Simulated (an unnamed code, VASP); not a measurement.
# InP in two plane-wave programs, part 2 of 2

Aim: how closely do two programs agree when they are given the same cell, functional and k mesh? The cell is taken from a series of runs on this material, whose earlier steps may have relaxed, scaled, displaced or heated it; both programs get it as it stands.

VASP 6.6.1 and the unnamed code.

So far: Starting point; VASP: G0W0 gap, r2SCAN.

**3. The unnamed code: G0W0 gap, r2SCAN**

Level of this step: the unnamed code beside VASP: G0W0 on Kohn-Sham DFT, plane waves, r2SCAN (unnamed code).

The unnamed code runs on its default PAW (the set named soft_2) files.

The same cell, functional and mesh now go to the unnamed code, which takes its cutoff from its data sets.

The input, input.yaml:

```yaml
crystal:
  lattice:
    - [-2.0825373021, -2.9451525, 2.0644345881]
    - [2.0825373021, -2.9451525, 2.0644345881]
    - [0.0, 0.0, 4.1288691762]
  atoms:
    - { symbol: In, position: [0.0008012407, 0.0008012407, -0.0008012407] }
    - { symbol: P, position: [0.7491987593, 0.7491987593, 0.7508012407] }
kpoints:
  mp_grid: { grid: [6, 6, 6] }
hamiltonian:
  xc: r2scan
scf:
  occupations: { method: fixed }
gw:
  n_empty_bands: 211
  ecut_chi: 150.0
  qp_bands: [v3, c2]
  screening: { model: contour_deformation }
```

Started as:

```console
$ dft run input.yaml --threads 14 --pin off --max-ram 73728MiB --backend cpu --events-out ev --progress --plain --runs-dir out
```

Numbers of over 12 decimals in the logs are rounded to 6 here.

Log:

```text
Engine: dft, aarch64-unknown-linux-gnu
Pseudopotentials: kind: paw
Pseudopotential: In, paw, valence charge 13, recommended cutoff 500 eV (meta_gga), In.paw
Pseudopotential: P, paw, valence charge 5, recommended cutoff 500 eV (meta_gga), P.paw
Functional definition: r2SCAN
  parameter k0 = 0.174
  parameter k1 = 0.065
  parameter a1 = 4.9479
  exchange = r2scan_x(k0 = k0, k1 = k1, a1 = a1)
  correlation = r2scan_c
Crystal: 2 atoms, lattice volume = 50.648 Å³
Basis set: ecut = 500 eV, 1267 PW (Γ), exchange–correlation on 128×128×128 points (64 copies of the dense FFT grid, shifted against one another)
Bands: 13, of which v1, the nominal top of the filled ones, is band 9 counted from 1 (8 counted from 0)
Symmetry: 4 space group operations
Space group: Imm2 (ITA 44), of the structure as read, at distance tolerance 3.7e-5 Å
k-points: 46 of 216 (time reversal used)
Non-local potential: In, projectors of the file, l = 0: 2, l = 1: 2, l = 2: 2, l = 3: 2
Non-local potential: P, projectors of the file, l = 0: 2, l = 1: 2, l = 2: 2
PAW form: soft (Blöchl's): semilocal exchange-correlation on the pseudo side does not see the compensation charge
PAW frozen core: In, regenerated for the run's functional (the file was generated under x = pbe(κ = 0.804, μ = 0.219515), c = pbe(β = 0.066725))
PAW frozen core: P, regenerated for the run's functional (the file was generated under x = pbe(κ = 0.804, μ = 0.219515), c = pbe(β = 0.066725))
PAW one-centre angular grid: In, 590 points (default); XC on 289 of its mesh's 2783 points in the sphere
PAW one-centre angular grid: P, 302 points (default); XC on 160 Gauss nodes
Initial density: superposition of atomic densities (neutral atoms: chi_scale 0, normalization atom), corrected by the library's trained network
Initial wavefunctions: pseudopotential atomic-orbital guess
Functional: x = r2scan, c = r2scan; τ floored in thin density (d = 2e-4 eV/Å³)
SCF iter   1: F=—  HF=-6371.716895 eV  |F-HF|=—  |Δ(HF+E_count)|=         —  Δρ=6.87e-3  dr2=1.75e-2  dr2_τ=1.11e-2  ethr=1.77e-3  ⟨swp⟩=5.0  Hψ=3257  notcnv=0  defer=83
preconditioner: auto → none  [insulator: Δε(μ)=1.028 eV  Ē_g=15.540 eV  n_scr=14 (ndim 8)  ℏωp=22.1 eV  f_vac=0.021  ε∞_Penn≈3.0]
SCF iter   2: F=—  HF=-6371.724992 eV  |F-HF|=—  |Δ(HF+E_count)|=   8.10e-3  Δρ=1.86e-3  dr2=1.93e-3  dr2_τ=1.07e-4  ethr=9.71e-5  ⟨swp⟩=3.0  Hψ=1550  notcnv=0  defer=92
SCF iter   3: F=—  HF=-6371.725025 eV  |F-HF|=—  |Δ(HF+E_count)|=   3.30e-5  Δρ=1.10e-3  dr2=3.55e-4  dr2_τ=1.04e-5  ethr=1.07e-5  ⟨swp⟩=3.2  Hψ=1109  notcnv=0  defer=92
SCF iter   4: F=—  HF=-6371.725115 eV  |F-HF|=—  |Δ(HF+E_count)|=   8.99e-5  Δρ=5.15e-4  dr2=7.92e-5  dr2_τ=1.40e-6  ethr=1.97e-6  ⟨swp⟩=1.9  Hψ=669  notcnv=0  defer=90
SCF iter   5: F=—  HF=-6371.725126 eV  |F-HF|=—  |Δ(HF+E_count)|=   1.08e-5  Δρ=1.07e-4  dr2=3.29e-6  dr2_τ=7.43e-8  ethr=4.40e-7  ⟨swp⟩=2.2  Hψ=875  notcnv=0  defer=84
SCF iter   6: F=-6371.725127 eV  HF=-6371.725127 eV  |F-HF|=1.71e-8  |Δ(HF+E_count)|=   7.83e-7  Δρ=1.58e-5  dr2=7.73e-8  dr2_τ=1.86e-9  ethr=5.56e-10  ⟨swp⟩=5.4  Hψ=3302  notcnv=0
SCF 1 converged in 6 iterations: F = -6371.725127 eV  dr2 = 7.73e-8
  greatest PAW one-centre occupation: 0.981 electrons in one spin orbital (limit 2), on the In atom at site 0 (counted from 0), in its partial waves of l = 2
NSCF: frozen V_eff on 46 k-points
G₀W₀ screening: q 1/46
[... further progress lines ...]
NSCF: frozen V_eff on 1 k-points
NSCF: frozen V_eff on 1 k-points
[...]
SCF converged after 6 iterations
Free energy (F): -6371.725127 eV
Harris-Foulkes:  -6371.725127 eV  (|F-HF|=1.71e-8)
Internal energy: -6371.725127 eV  (E = F + TS)
E sigma→0 (E₀):  -6371.725127 eV
Fermi energy:    6.782198 eV
--- Per-component energies (eV) ---
  E_band       = -62.802580
  E_kinetic    = 313.276580
  E_local      = -1403.523519  (includes V_loc(G=0)·N_el)
  E_nonlocal   = 401.587456
  E_hartree    = 554.690804
  E_xc         = -259.022048
  E_vxc        = -171.262674  (∫ρ·V_xc dr)
  E_paw        = -4761.427771  (= ΣΔE_a)
  E_vpaw       = -322.474934  (= ΣTr[D̂ρ^β])
  E_aug_tail   = 0.000008  (compensation charges beyond the density's cutoff)
  E_vtau       = 10.217931  (kinetic-family band-sum trace: ∫τ·v_τ [+ j·A + Jᵃ·Aᵃ] dr)
  E_ewald      = -1218.181342
  E_core_change = 0.874704  (= ΣΔE_core)
  E_smearing   = -0.000000  (= −TS)
  E_closure    = -0.000000  (closes the sum)
  Σ components = -6371.725127   (vs F -6371.725127, Δ=0.00e0)
--- Band table (eV; the first three rows and the last of 46) ---
  k-point 0: bands = [... 5 lower, -5.2115, 6.7199, 6.7286, 6.7822, 7.8689, 11.1179, 11.1745, 11.2132]
  k-point 1: bands = [... 5 lower, -4.8826, 4.6037, 6.4097, 6.4300, 8.8855, 11.5828, 11.5909, 11.6652]
[...]
24    11     10.9157    -7.6155    -4.3460   -11.9719  0.7655    10.9261    10.9261  root
    25     7      2.7240   -17.0205     2.4799   -14.0862  0.7106     2.2630     2.2697  root
    25     8      5.2134   -15.6825     1.4836   -13.7406  0.7515     4.7493     4.7552  root
    25     9      5.4539   -15.8763     1.5427   -13.8770  0.7518     4.9915     4.9973  root
    25    10      9.8520    -8.3804    -4.0173   -12.4073  0.7756     9.8616     9.8616  root
    25    11     10.7901    -7.5633    -4.3125   -11.8812  0.7665    10.7955    10.7955  root
    26     7      1.7868   -17.2536     2.8938   -13.9299  0.6992     1.3526     1.3569  root
    26     8      3.9702   -15.1576     2.0336   -12.6449  0.7332     3.4827     3.4912  root
    26     9      4.9789   -15.5709     1.6536   -13.4509  0.7482     4.5060     4.5125  root
    26    10     10.5783    -8.3366    -4.2514   -12.6582  0.7664    10.6486    10.6484  root
    26    11     10.8642    -7.3438    -4.3463   -11.6611  0.7655    10.8351    10.8350  root
    27     7      1.1414   -16.8762     3.1340   -13.3220  0.6969     0.7170     0.7213  root
    27     8      3.5728   -15.1405     2.2148   -12.4467  0.7244     3.0845     3.0937  root
    27     9      4.6009   -15.3628     1.8007   -13.0881  0.7437     4.1198     4.1269  root
    27    10     10.7011    -8.4878    -4.3439   -12.8938  0.7630    10.7633    10.7632  root
    27    11     11.3230    -6.4302    -4.2871   -10.6600  0.7672    11.2658    11.2657  root
    28     7      1.7771   -17.2497     2.8917   -13.9288  0.6990     1.3435     1.3479  root
    28     8      3.9891   -15.1577     2.0302   -12.6486  0.7333     3.5017     3.5103  root
    28     9      4.9854   -15.5680     1.6592   -13.4411  0.7482     4.5113     4.5178  root
    28    10     10.6105    -8.2333    -4.2527   -12.5481  0.7665    10.6726    10.6725  root
    28    11     10.9236    -7.4424    -4.3658   -11.7877  0.7646    10.9031    10.9031  root
    29     7      1.1508   -16.5264     3.2028   -12.9122  0.6930     0.7351     0.7395  root
    29     8      4.5348   -15.5380     1.7406   -13.3249  0.7436     4.0552     4.0624  root
    29     9      5.3705   -15.8983     1.5878   -13.8516  0.7510     4.9058     4.9117  root
[...]
44     9      5.0857   -15.7816     1.6989   -13.6173  0.7479     4.6141     4.6204  root
    44    10      9.7423    -7.2636    -3.9647   -11.2002  0.7828     9.7143     9.7143  root
    44    11     12.1819    -7.6455    -4.9057   -12.6008  0.7342    12.2316    12.2315  root
    45     7      0.8740   -17.1101     3.2459   -13.4413  0.6930     0.4467     0.4511  root
    45     8      4.3237   -15.4838     1.9703   -13.0431  0.7386     3.8461     3.8534  root
    45     9      4.4190   -15.5158     1.9587   -13.0850  0.7393     3.9398     3.9470  root
    45    10      8.7623    -6.4533    -3.6338    -9.9672  0.7923     8.6427     8.6423  root
    45    11      9.3165    -7.7180    -3.9134   -11.6443  0.7828     9.3294     9.3294  root
```

Run time: 5.5 min. Hardware: 14 threads of Arm Neoverse V2, shared host; peak memory 2.4 GiB.

The column dr2 measures how far the density is from self-consistency, as an energy; F and HF (Harris–Foulkes) agree once it is small.

**4. Differences**

Known differences besides the potentials themselves: VASP keeps PBE cores, the unnamed code makes them for the functional; fixed occupations in the unnamed code, narrow Gaussian smearing in VASP; the cutoff is 500 eV in the unnamed code and 300 eV in VASP; the unnamed code integrates over frequency by contour deformation, VASP on a grid of NOMEGA points. Total energies have different zeros and are not compared.

Both answers:

| quantity | unnamed code | VASP | difference |
| --- | --- | --- | --- |
| G0W0 gap on the mesh (eV) | 1.40 | 1.41 | 0.00 |
| Kohn-Sham gap under it (eV) | 1.09 | 1.07 | +0.02 |

**5. Results**

| Property | Result |
| --- | --- |
| difference in G0W0 gap on the mesh (G0W0 gap, r2SCAN) | -0.0020 eV |

What this shows: The difference in G0W0 gap on the mesh is -0.0020 eV (G0W0 gap, r2SCAN). Such differences can come from data sets, numerical settings and the points named under the comparisons, not from the functional's error against experiment.

[Lines on the potential files, build, host, timing and source positions are cut from VASP's logs without a mark.]

[Logs are printed without paths, hosts, clocks, repeated set-up lines and the standing remarks that a program may print on its own settings, such as how far it seeks lower states.]

[Hosts, paths, dates, database ids (printed as entryN), source tags and the programs' standing remarks are cut or masked in the printed files.]
